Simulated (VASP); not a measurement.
# Be3Te2Se (Imm2) in VASP: notebook, part 2 of 2

VASP 6.6.1.

### 3 Relaxation of cell and atoms, PBE

This run uses another cell than the first one, of 18.57 Å³/atom, 0.983 times its volume.

The input, INCAR:

```
SYSTEM = Be3Te2Se
ALGO     = Fast           ! electronic algorithm
EDIFF    = 1E-4           ! SCF threshold, eV
EDIFFG   = -0.08          ! ionic threshold
ENCUT    = 520            ! plane-wave cutoff, eV
GGA      = PE             ! functional
IBRION   = 2              ! ionic algorithm
ISIF     = 3              ! what is computed and relaxed
ISMEAR   = 0              ! smearing method
KPAR     = 2            
LASPH    = .True.         ! aspherical terms in the spheres
LCHARG   = .False.        ! write CHGCAR
LREAL    = .False.        ! projectors in reciprocal space
LWAVE    = .False.        ! write WAVECAR
NELM     = 60             ! most SCF steps
NSW      = 24             ! ionic steps
PREC     = Normal         ! precision mode
SIGMA    = 0.15           ! smearing width, eV
```

The input, KPOINTS:

```
k-points
0
Gamma
  4 4 2
  0 0 0
```

The input, POSCAR:

```
Be3Te2Se
1.0
    3.3127359000      0.0000000000      0.0000000000
    0.0000000000      3.3127359000      0.0000000000
    0.0000000000      0.0000000000     10.1536434900
Be Te Se
3 2 1
Direct
    0.5000000000      0.5000000000      0.1817286000
    0.5000000000      0.5000000000      0.5000000000
    0.5000000000      0.5000000000      0.8182714000
    0.0000000000      0.0000000000      0.3392778000
    0.0000000000      0.0000000000      0.6607222000
    0.0000000000      0.0000000000      0.0000000000
```

Potentials or basis: VASP PAW PBE potentials, release 64 (Be, Te, Se).

Started as:

```
> cat potpaw_PBE.64/Be/POTCAR potpaw_PBE.64/Te/POTCAR potpaw_PBE.64/Se/POTCAR > POTCAR
> mpirun -np 2 vasp_std > vasp.out
```

OUTCAR:

```text
SYSTEM = Be3Te2Se
   EDIFF = 1E-4
   EDIFFG = -0.08
   ENCUT = 520
   GGA = PE
   IBRION = 2
   ISIF = 3
   ISMEAR = 0
   LASPH = .True.
   LREAL = .False.
   NELM = 60
   NSW = 24
   PREC = Normal

 ion  position               nearest neighbor table
   1  0.500  0.500  0.182-   4 2.84   4 2.84   4 2.84   4 2.84
   2  0.500  0.500  0.500-   4 2.85   5 2.85   4 2.85   5 2.85   4 2.85   5 2.85   4 2.85   5 2.85

   3  0.500  0.500  0.818-   5 2.84   5 2.84   5 2.84   5 2.84
   4  0.000  0.000  0.339-   1 2.84   1 2.84   1 2.84   1 2.84   2 2.85   2 2.85   2 2.85   2 2.85
                             5 3.26
   5  0.000  0.000  0.661-   3 2.84   3 2.84   3 2.84   3 2.84   2 2.85   2 2.85   2 2.85   2 2.85
                             4 3.26
   6  0.000  0.000  0.000-

  LATTYP: Found a simple tetragonal cell.
 ALAT       =     3.3127359000
 C/A-ratio  =     3.0650325883

  Lattice vectors:

 A1 = (   3.3127359000,   0.0000000000,   0.0000000000)
 A2 = (   0.0000000000,   3.3127359000,   0.0000000000)
 A3 = (   0.0000000000,   0.0000000000,  10.1536434900)

Analysis of symmetry for initial positions (statically):
=====================================================================
 Subroutine PRICEL returns:
 Original cell was already a primitive cell.

 Routine SETGRP: Setting up the symmetry group for a
 simple tetragonal supercell.

 Subroutine GETGRP returns: Found 16 space group operations
 (whereof 16 operations were pure point group operations)
 out of a pool of 16 trial point group operations.
[... 275 lines left out ...]
  free  energy   TOTEN  =       -16.7239375788 eV

  energy  without entropy=      -16.6767611895  energy(sigma->0) =      -16.70034938

 E-fermi :   7.0987     XC(G=0):  -9.9910

 val. band max:        7.0011661611   @ k =   0.5000   0.2500   0.0000
 cond. band min:       7.3416919433   @ k =   0.5000   0.0000   0.5000
 fundamental gap:      0.3405257822
 Fermi energy:         7.0986623550

 k-point     1 :       0.0000    0.0000    0.0000
  band No.  band energies     occupation
      1      -8.4447      2.00000
      2      -6.6225      2.00000
      3      -6.3292      2.00000
      4       0.2066      2.00000
      5       0.4451      2.00000
      6       4.4270      2.00000
[... 205 lines left out ...]
      3      -2.3321      2.00000
      4       0.4432      2.00000
      5       0.4432      2.00000
      6       1.9624      2.00000
[... 8 lines left out ...]
     15       6.8859      1.95516
     16       6.9809      1.73295

[... ionic steps 4 to 16 ...]

--------------------------------------- Ionic step       17  -------------------------------------------

 number of electron      23.9999984 magnetization

------------------------ aborting loop because EDIFF is reached ----------------------------------------
[... 75 lines left out ...]
--------------------------------------- Ionic step       19  -------------------------------------------

 number of electron      23.9999982 magnetization

 Free energy of the ion-electron system (eV)
  ---------------------------------------------------
  entropy T*S    EENTRO =        -0.01024738
  ext. energy  EPLUGINS =         0.00000000
  ---------------------------------------------------
  free energy    TOTEN  =       -17.84511923 eV

  energy without entropy =      -17.83487185  energy(sigma->0) =      -17.83999554

 E-fermi :   7.2928     XC(G=0): -10.0347

 val. band max:        7.2206568805   @ k =   0.5000   0.2500   0.0000
 cond. band min:       7.5211732518   @ k =   0.5000   0.0000   0.5000
 fundamental gap:      0.3005163713
 Fermi energy:         7.2928172572

 k-point     1 :       0.0000    0.0000    0.0000
  band No.  band energies     occupation
      1      -8.3977      2.00000
      2      -6.6462      2.00000
      3      -6.2042      2.00000
      4       0.3777      2.00000
      5       0.5227      2.00000
      6       4.6287      2.00000
[... 250 lines left out ...]
  FREE ENERGIE OF THE ION-ELECTRON SYSTEM (eV)
  ---------------------------------------------------
  free  energy   TOTEN  =       -17.8451192317 eV

  energy  without entropy=      -17.8348718490  energy(sigma->0) =      -17.83999554

 reached required accuracy - stopping structural energy minimisation
```

OSZICAR:

```text
N       E                     dE             d eps       ncg     rms          rms(c)
DAV:   1     0.826251447398E+02    0.82625E+02   -0.95943E+03   384   0.125E+03
DAV:   2    -0.894752786356E+01   -0.91573E+02   -0.90255E+02   480   0.177E+02
DAV:   3    -0.165778732473E+02   -0.76303E+01   -0.75474E+01   568   0.535E+01
DAV:   4    -0.167208772719E+02   -0.14300E+00   -0.14234E+00   440   0.803E+00
[... 140 lines left out ...]
       N       E                     dE             d eps       ncg     rms          rms(c)
DAV:   1    -0.178480014299E+02   -0.48378E-02   -0.13515E-01   432   0.196E+00    0.426E-01
RMM:   2    -0.178459656410E+02    0.20358E-02   -0.47154E-03   388   0.412E-01    0.129E-01
RMM:   3    -0.178452144287E+02    0.75121E-03   -0.15210E-03   391   0.211E-01    0.452E-02
RMM:   4    -0.178451192317E+02    0.95197E-04   -0.59286E-04   352   0.132E-01
  19 F= -.17845119E+02 E0= -.17839996E+02  d E =-.195362E-02
```

CONTCAR:

```text
Be3Te2Se
   1.00000000000000
     3.1837925204259903   -0.0000000000000000    0.0000000000000000
     0.0000000000000000    3.1837925204259903   -0.0000000000000000
    -0.0000000000000000   -0.0000000000000000   10.7336860289392160
  Be              Te              Se
     3     2     1
Direct
     0.5000000000000000    0.5000000000000000    0.0997326535646075
     0.5000000000000000    0.5000000000000000    0.5000000000000000
     0.5000000000000000    0.5000000000000000    0.9002673464353927
     0.0000000000000000    0.0000000000000000    0.3264223749733920
     0.0000000000000000    0.0000000000000000    0.6735776250266079
     0.0000000000000000    0.0000000000000000    0.0000000000000000

  0.00000000E+00  0.00000000E+00  0.00000000E+00
  0.00000000E+00  0.00000000E+00  0.00000000E+00
  0.00000000E+00  0.00000000E+00  0.00000000E+00
  0.00000000E+00  0.00000000E+00  0.00000000E+00
  0.00000000E+00  0.00000000E+00  0.00000000E+00
  0.00000000E+00  0.00000000E+00  0.00000000E+00
```

Run time: 58 s. Hardware: 2 MPI ranks of Intel Xeon Platinum 8559C (Emerald Rapids), shared host; peak memory 0.17 GiB.

Results:

- Free energy: -17.8451 eV
- Relaxed volume: 18.13 Å³/atom
- Relaxed cell: a = 3.184 Å, b = 3.184 Å, c = 10.734 Å, α = 90.00°, β = 90.00°, γ = 90.00°
- Space group after relaxing (to 0.05 Å): P4/mmm (No. 123)
- Energy gained by relaxing: 209.6 meV/atom
- Ionic steps: 19
- Pressure after relaxing: -0.1 GPa
- Largest force after relaxing: 0.061 eV/Å

Forces on the atoms (eV/Å):
```
Be   0.000  0.000  0.061
Be   0.000  0.000  0.000
Be   0.000  0.000 -0.061
Te   0.000  0.000 -0.005
Te   0.000  0.000  0.005
Se   0.000  0.000  0.000
```

The path:
```tsv
step	energy change (eV)	largest force (eV/Å)	pressure (GPa)	volume (Å³)
1	0.0000	0.5983	-3.10	111.43
2	-0.1229	0.7318	-0.07	105.73
3	-0.1364	0.7901	1.49	103.42
4	-0.2349	0.7981	1.37	103.22
5	-0.4736	0.7084	1.69	102.61
6	-0.8017	0.9313	2.77	101.38
7	8.3382	26.7927	26.62	98.86
8	-0.8245	0.9386	3.01	101.34
9	-0.8556	1.1887	3.98	100.96
10	-0.8601	1.0812	3.65	101.10
11	-0.9543	1.0923	2.22	103.44
12	-0.9728	1.0773	1.80	104.91
13	-1.0529	0.9530	0.68	106.53
14	-1.1500	0.5856	-2.14	111.44
15	-1.2182	0.3735	-1.27	110.22
16	-1.2538	0.0800	0.49	108.21
17	-1.2556	0.0269	0.19	108.60
18	-1.2557	0.0135	0.14	108.55
19	-1.2576	0.0611	-0.09	108.80
```

Final structure:
```
CELL_PARAMETERS angstrom
3.18379 0.00000 0.00000
0.00000 3.18379 0.00000
0.00000 0.00000 10.73369
ATOMIC_POSITIONS crystal
Be 0.50000 0.50000 0.09973
Be 0.50000 0.50000 0.50000
Be 0.50000 0.50000 0.90027
Te 0.00000 0.00000 0.32642
Te 0.00000 0.00000 0.67358
Se 0.00000 0.00000 0.00000
```

Levels at points of the mesh, in eV from the Fermi level:
```tsv
k point	band 8	band 9	band 10	band 11	band 12	band 13	band 14	band 15	band 16
(0.00, 0.00, 0.00)	-2.36	-0.39	0.33	0.33	0.35	1.15	1.15	3.18	4.56
(0.50, 0.00, 0.00)	-4.51	-1.49	-1.39	-0.74	-0.31	2.30	2.43	2.72	2.78
(0.50, 0.50, 0.00)	-4.54	-4.54	-3.31	-2.89	-1.97	-1.28	-0.38	0.91	0.91
(0.00, 0.00, 0.50)	-2.36	0.27	0.27	0.27	1.26	1.26	1.71	1.83	4.81
(0.50, 0.00, 0.50)	-3.13	-2.31	-2.06	-0.31	0.23	1.05	2.40	2.81	3.26
(0.50, 0.50, 0.50)	-4.39	-4.39	-3.31	-3.31	-1.33	-0.83	-0.23	-0.23	-0.22
```

Caveat: the k mesh is coarse (spacing up to 0.47 Å⁻¹), so the values aren't converged; the bands computed are all filled at some k points, so no gap is given.

### 4 Relaxation of cell and atoms, PBE

This run uses another cell than the first one, of 19.34 Å³/atom, 1.024 times its volume.

INCAR is that of step 3.

The input, KPOINTS:

```
k-points
0
Gamma
  3 3 3
  0 0 0
```

The input, POSCAR:

```
Be3Te2Se
1.0
    2.8100344200     -4.6994250900      0.0000000000
    2.8100344200      4.6994250900      0.0000000000
    0.0000000000      0.0000000000      4.3938566900
Be Te Se
3 2 1
Direct
    0.1610669000      0.8389331000      0.0000000000
    0.8389331000      0.1610669000      0.0000000000
    0.0000000000      0.0000000000      0.5000000000
    0.0000000000      0.5000000000      0.5000000000
    0.5000000000      0.0000000000      0.5000000000
    0.5000000000      0.5000000000      0.0000000000
```

Started as:

```
> cat potpaw_PBE.64/Be/POTCAR potpaw_PBE.64/Te/POTCAR potpaw_PBE.64/Se/POTCAR > POTCAR
> mpirun -np 2 vasp_std > vasp.out
```

Wall time 54 s (2 MPI ranks of Intel Xeon Platinum 8559C (Emerald Rapids), shared host); peak memory 0.17 GiB.

The run converged. Its results:

* Free energy: -18.7846 eV
* Relaxed volume: 18.43 Å³/atom
* Relaxed cell: a = 5.261 Å, b = 5.261 Å, c = 4.022 Å, α = 90.00°, β = 90.00°, γ = 83.35°
* Space group after relaxing (to 0.05 Å): Cmmm (No. 65)
* Energy gained by relaxing: 499.2 meV/atom
* Ionic steps: 15
* Pressure after relaxing: -0.2 GPa
* Largest force after relaxing: 0.040 eV/Å
* Band gap on the k mesh: none (metal or under the smearing width)

Forces on the atoms (eV/Å):
```
Be   0.000  0.040  0.000
Be   0.000 -0.040  0.000
Be   0.000  0.000  0.000
Te   0.000  0.000  0.000
Te   0.000  0.000  0.000
Se   0.000  0.000  0.000
```

Stress tensor (GPa, compression positive):
```
-0.45  0.00  0.00
 0.00 -0.41  0.00
 0.00  0.00  0.12
```

Step by step:
| step | energy change (eV) | largest force (eV/Å) | pressure (GPa) | volume (Å³) |
| --- | --- | --- | --- | --- |
| 1 | 0.0000 | 1.0123 | 0.23 | 116.05 |
| 2 | -0.5538 | 0.9472 | -1.12 | 116.36 |
| 3 | -2.0175 | 0.2138 | -3.57 | 115.64 |
| 4 | -0.1714 | 11.2008 | 7.63 | 107.67 |
| 5 | -2.3377 | 0.0749 | -3.34 | 114.76 |
| 6 | -2.5338 | 1.5596 | -1.68 | 112.72 |
| 7 | -2.5410 | 1.0235 | -2.36 | 113.34 |
| 8 | -2.7426 | 1.3257 | 3.39 | 104.71 |
| 9 | -2.7624 | 1.2679 | 1.82 | 106.70 |
| 10 | -2.9331 | 0.2111 | -0.14 | 109.27 |
| 11 | -2.9364 | 0.0763 | -0.49 | 109.94 |
| 12 | -2.9760 | 0.0495 | 0.39 | 108.78 |
| 13 | -2.9826 | 0.0002 | 1.12 | 107.99 |
| 14 | -2.9938 | 0.0602 | -0.59 | 111.52 |
| 15 | -2.9953 | 0.0401 | -0.25 | 110.59 |

Final structure:
```
Be Te Se
1.0
     3.92989   -3.49837    0.00000
     3.92989    3.49837    0.00000
     0.00000    0.00000    4.02207
Be Te Se
3 2 1
Cartesian
  3.9299 2.3081 0.0000
  3.9299 -2.3081 0.0000
  0.0000 0.0000 2.0110
  1.9649 1.7492 2.0110
  1.9649 -1.7492 2.0110
  3.9299 0.0000 0.0000
```

Levels at points of the mesh, in eV from the Fermi level:
| k point | band 9 | band 10 | band 11 | band 12 | band 13 | band 14 | band 15 | band 16 |
| --- | --- | --- | --- | --- | --- | --- | --- | --- |
| (0.00, 0.00, 0.00) | -2.73 | -0.46 | -0.44 | 1.07 | 1.12 | 1.53 | 2.09 | 2.21 |

Caveat: the k mesh is coarse (spacing up to 0.48 Å⁻¹), so the values aren't converged. The run has no spin-orbit coupling, so splittings on Te are missing.

### 5 Relaxation of cell and atoms, PBE

This run uses another cell than the first one, of 18.68 Å³/atom, 0.988 times its volume.

INCAR is that of step 4.

The input, KPOINTS:

```
k-points
0
Gamma
  3 3 4
  0 0 0
```

The input, POSCAR:

```
Be3Te2Se
1.0
    5.9438630200      0.0000000000      0.0000000000
   -2.9719315100      5.1475363700      0.0000000000
    0.0000000000      0.0000000000      3.6623679700
Be Te Se
3 2 1
Direct
    0.5000000000      0.0000000000      0.5000000000
    0.5000000000      0.5000000000      0.5000000000
    0.0000000000      0.5000000000      0.5000000000
    0.3333333300      0.6666666700      0.0000000000
    0.6666666700      0.3333333300      0.0000000000
    0.0000000000      0.0000000000      0.0000000000
```

Started as:

```
> cat potpaw_PBE.64/Be/POTCAR potpaw_PBE.64/Te/POTCAR potpaw_PBE.64/Se/POTCAR > POTCAR
> mpirun -np 2 vasp_std > vasp.out
```

Run time: 18 s. Hardware: 2 MPI ranks of Intel Xeon Platinum 8559C (Emerald Rapids), shared host; peak memory 0.16 GiB.

It converged, with:

| Quantity | Value |
| --- | --- |
| Free energy | -17.2908 eV |
| Relaxed volume | 21.09 Å³/atom |
| Relaxed cell | a = 6.517 Å, b = 6.517 Å, c = 3.440 Å, α = 90.00°, β = 90.00°, γ = 120.00° |
| Space group after relaxing (to 0.05 Å) | P6/mmm (No. 191) |
| Energy gained by relaxing | 139.6 meV/atom |
| Ionic steps | 4 |
| Pressure after relaxing | 0.0 GPa |
| Band gap on the k mesh | none (metal or under the smearing width) |

Stress tensor (GPa, compression positive):
```
-0.10  0.00  0.00
 0.00 -0.10  0.00
 0.00  0.00  0.21
```

The path:
```csv
step,energy change (eV),largest force (eV/Å),pressure (GPa),volume (Å³)
1,0.0000,0.0000,4.59,112.05
2,-0.7001,0.0000,1.54,120.62
3,-0.8334,0.0000,0.29,125.41
4,-0.8376,0.0000,0.00,126.53
```

Final structure:
```
CELL_PARAMETERS angstrom
6.51729 0.00000 0.00000
-3.25865 5.64414 0.00000
0.00000 0.00000 3.43975
ATOMIC_POSITIONS crystal
Be 0.50000 0.00000 0.50000
Be 0.50000 0.50000 0.50000
Be 0.00000 0.50000 0.50000
Te 0.33333 0.66667 0.00000
Te 0.66667 0.33333 0.00000
Se 0.00000 0.00000 0.00000
```

Levels at points of the mesh, in eV from the Fermi level:
```tsv
k point	band 10	band 11	band 12	band 13	band 14	band 15
(0.00, 0.00, 0.00)	-0.62	0.40	1.37	1.62	3.58	3.58
(0.00, 0.00, 0.50)	-2.17	-0.97	-0.97	0.18	0.18	0.76
```

Caveat: the k mesh is coarse (spacing up to 0.43 Å⁻¹), so the values aren't converged. The run has no spin-orbit coupling, so splittings on Te are missing.

### 6 Relaxation of cell and atoms, PBE

This run uses another cell than the first one, of 24.46 Å³/atom, 1.295 times its volume.

INCAR is that of step 5.

The input, KPOINTS:

```
k-points
0
Gamma
  3 3 3
  0 0 0
```

The input, POSCAR:

```
Be3Te2Se
1.0
    6.1038549700      0.0000000000      0.0000000000
   -3.0519274800      5.2860934600      0.0000000000
    0.0000000000      0.0000000000      4.5489273700
Be Te Se
3 2 1
Direct
    0.5000000000      0.0000000000      0.5000000000
    0.0000000000      0.5000000000      0.5000000000
    0.5000000000      0.5000000000      0.5000000000
    0.3333333300      0.6666666700      0.5000000000
    0.6666666700      0.3333333300      0.5000000000
    0.0000000000      0.0000000000      0.0000000000
```

Potentials or basis: VASP PAW PBE potentials, release 64 (Be, Te, Se).

Started as:

```
> cat potpaw_PBE.64/Be/POTCAR potpaw_PBE.64/Te/POTCAR potpaw_PBE.64/Se/POTCAR > POTCAR
> mpirun -np 2 vasp_std > vasp.out
```

Wall time 65 s (2 MPI ranks of Intel Xeon Platinum 8559C (Emerald Rapids), shared host); peak memory 0.19 GiB.

The run converged. Its results:

```yaml
Free_energy: -15.3254 eV
Relaxed_volume: 32.73 Å³/atom
Relaxed_cell: a = 7.693 Å, b = 7.693 Å, c = 3.831 Å, α = 90.00°, β = 90.00°, γ = 120.00°
Space_group_after_relaxing_to_0.05_Å: P6/mmm (No. 191)
Energy_gained_by_relaxing: 2187.7 meV/atom
Ionic_steps: 11
Pressure_after_relaxing: 0.0 GPa
Band_gap_on_the_k_mesh: none (metal or under the smearing width)
```

Stress tensor (GPa, compression positive):
```
-0.13  0.00  0.00
 0.00 -0.13  0.00
 0.00  0.00  0.16
```

The path:
```
step  energy change (eV)  largest force (eV/Å)  pressure (GPa)  volume (Å³)
   1              0.0000                0.0000           47.18       146.77
   2             -9.7365                0.0000           -3.88       336.96
   3            -12.9186                0.0000           -0.68       232.97
   4            -12.9343                0.0000           -0.17       231.06
   5            -12.9555                0.0000           -0.35       228.36
   6            -12.9785                0.0000           -0.42       225.41
   7            -13.0223                0.0000           -0.44       219.52
   8            -13.0968                0.0000           -0.47       207.76
   9            -12.9924                0.0000            1.00       184.28
  10            -13.1211                0.0000           -0.25       201.87
  11            -13.1262                0.0000           -0.03       196.37
```

Final structure:
```yaml
crystal:
  lattice:
    - [7.69313, 0.00000, 0.00000]
    - [-3.84656, 6.66244, 0.00000]
    - [0.00000, 0.00000, 3.83124]
  atoms:
    - { symbol: Be, position: [0.50000, 0.00000, 0.50000] }
    - { symbol: Be, position: [0.00000, 0.50000, 0.50000] }
    - { symbol: Be, position: [0.50000, 0.50000, 0.50000] }
    - { symbol: Te, position: [0.33333, 0.66667, 0.50000] }
    - { symbol: Te, position: [0.66667, 0.33333, 0.50000] }
    - { symbol: Se, position: [0.00000, 0.00000, 0.00000] }
```

Levels at points of the mesh, in eV from the Fermi level:
| k point | band 10 | band 11 | band 12 | band 13 | band 14 | band 15 |
| --- | --- | --- | --- | --- | --- | --- |
| (0.00, 0.00, 0.00) | -1.48 | -1.08 | -0.09 | 0.34 | 1.19 | 1.19 |

Caveat: the k mesh is coarse (spacing up to 0.46 Å⁻¹), so the values aren't converged; the volume moved by over 15 % at a fixed basis, so the end points are rough. The run has no spin-orbit coupling, so splittings on Te are missing.

### 7 The runs side by side

| k mesh | mesh quality | gap on the mesh (eV) | pressure (GPa) | relaxed volume (Å³/atom) | largest force (eV/Å) |
| --- | --- | --- | --- | --- | --- |
| 5 × 5 × 5 | not flagged | 2.09 | 0.1 | 20.88 | 0.03 |
| 4 × 4 × 2 | coarse | - | -0.1 | 18.13 | 0.06 |
| 3 × 3 × 3 | coarse | none | 0.0 | 32.73 | - |
| 3 × 3 × 4 | coarse | none | 0.0 | 21.09 | - |

Alike in all rows: task relaxation of cell and atoms; level PBE; potentials or basis VASP PAW PBE potentials, release 64 (Be, Te, Se); no spin polarisation; cell relaxed; cutoff (eV) 520; smearing gaussian 0.15 eV.

Caveats: some runs use coarse meshes; spin-orbit coupling is left out, which moves the levels of the heavy elements (some runs); an odd mesh through Γ misses points on the zone boundary, where band edges often lie (some runs); the bands computed are all filled at some k points, so no gap is given (some runs); the volume moved by over 15 % at a fixed basis, so the end points are rough (some runs).

Absolute energies hang on the potentials; compare differences alone.

Checking the settings:

There is a warning in the output of one of the VASP runs behind these results (Be3Te2Se, PBE, 4×4×2 mesh):

```
Your highest band is occupied at some k-points! Unless you are
performing a calculation for an insulator or semiconductor, without
unoccupied bands, you have included TOO FEW BANDS!! Please increase
the parameter NBANDS in file INCAR to ensure that the highest band
is unoccupied at all k-points. It is always recommended to include
a few unoccupied bands to accelerate the convergence of
molecular-dynamics runs (even for insulators or semiconductors),
since the presence of unoccupied bands improves wavefunction
prediction and helps to suppress 'band-crossings'.
```

With 16 bands the highest one wasn't always empty. A run without an empty band can't tell whether further states should be occupied, and if they should, its results are off.

The run was repeated with this line in the INCAR, all else as before:

```
NBANDS = 23
```

The warning no longer appears.

|  | first run | second run |
| --- | --- | --- |
| energy per atom, σ → 0 (eV) | -2.9733 | -2.9739 |
| relaxed volume per atom (Å³) | 18.13 | 18.18 |
| relaxed length of the first cell vector (Å) | 3.184 | 3.186 |
| relaxed length of the third cell vector (Å) | 10.734 | 10.748 |

Here the values hardly move, which could only be known by checking.

Both runs used VASP 6.6.1, the later one in a build with local bug fixes. The second took 99 s on one core of an Intel Xeon 6975P-C, on a shared host.
